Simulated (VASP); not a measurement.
Wanted: the native input for a VASP 6.6.1 run.

| Quantity | Value |
| --- | --- |
| Task | Born charges and dielectric tensor |
| Functional | rSCAN |
| Potentials or basis | VASP PAW PBE potentials, release 64 (Te, Mg) |
| Cutoff | 520 eV |
| k mesh | 8 × 8 × 8 |
| Occupations | tetrahedron |
| Spin | no spin polarisation |
| Further INCAR settings | ALGO = Normal; EDIFF = 1e-08 |

The structure of MgTe lies in POSCAR:

```
MgTe
1.0
    0.0000000000      2.9723952200      2.9723952200
    2.9723952200      0.0000000000      2.9723952200
    2.9723952200      2.9723952200      0.0000000000
Te Mg
1 1
Direct
    0.5000000000      0.5000000000      0.5000000000
    0.0000000000      0.0000000000      0.0000000000
```

The cell comes from a database or a generator and needn't be the stable form of this composition.

One way to write it, as run:

INCAR

```
ALGO = Normal
EDIFF = 1E-8
ENCUT = 520
ISIF = 2
ISMEAR = -5
LASPH = T
LCALCEPS = T
LCHARG = F
LMIXTAU = T
LREAL = F
LWAVE = F
METAGGA = RSCAN
NELM = 60
PREC = Accurate
SIGMA = 0.05
```

KPOINTS

```
k-points
0
Gamma
  8 8 8
```

Potentials or basis: VASP PAW PBE potentials, release 64 (Te, Mg).

Command:

```sh
$ cat potpaw_PBE.64/Te/POTCAR potpaw_PBE.64/Mg/POTCAR > POTCAR
$ mpirun -np 1 vasp_std > vasp.out
```

Results of the run:

```
Band gap on the k mesh                  : 0.89 eV, indirect (least direct gap 2.77 eV)
Electronic dielectric tensor (diagonal) : 7.56
Born charges (mean of the diagonal)     : Te -2.66; Mg +2.66 e
```

Caveat: spin-orbit coupling is left out, which moves the levels of the heavy elements.

It took 26 min on 1 thread of Intel(R) Xeon(R) Platinum 8375C CPU @ 2.90GHz (Ice Lake), on a shared host, peak memory 0.46 GiB.

A closer look at the VASP input:

The output of the VASP run above holds a warning:

```
One or more components of EFIELD_PEAD are too large for comfort. In
all probability, you are too near to the onset of Zener tunneling.
Possible SOLUTIONS:
) Choose a smaller electric field.
) Use a less dense grid of k-points.
```

The finite field is too strong for this gap and k mesh. Near the onset of Zener tunnelling the polarised state is no longer stable, and the response needn't be linear. A weaker field also needs a tight EDIFF, as the signal shrinks with it.

So the calculation was run again with this line in the INCAR, all else as before:

```
EFIELD_PEAD = 0.002 0.002 0.002
```

The warning no longer appears.

|  | first run | second run |
| --- | --- | --- |
| electronic dielectric constant, mean of the diagonal | 7.56 | 7.61 |
| largest Born charge in size, mean of the diagonal (e) | 2.66 | 2.71 |

With the change the largest Born charge rises by 0.05 e. The weaker field's signal is nearer the noise of the electronic convergence, so the difference is a guide to the uncertainty rather than a correction.

Both runs used VASP 6.6.1, the later one in a build with local bug fixes that don't change this comparison. The second took 21 min on one core of an Intel Xeon Platinum 8259CL, on a shared host.
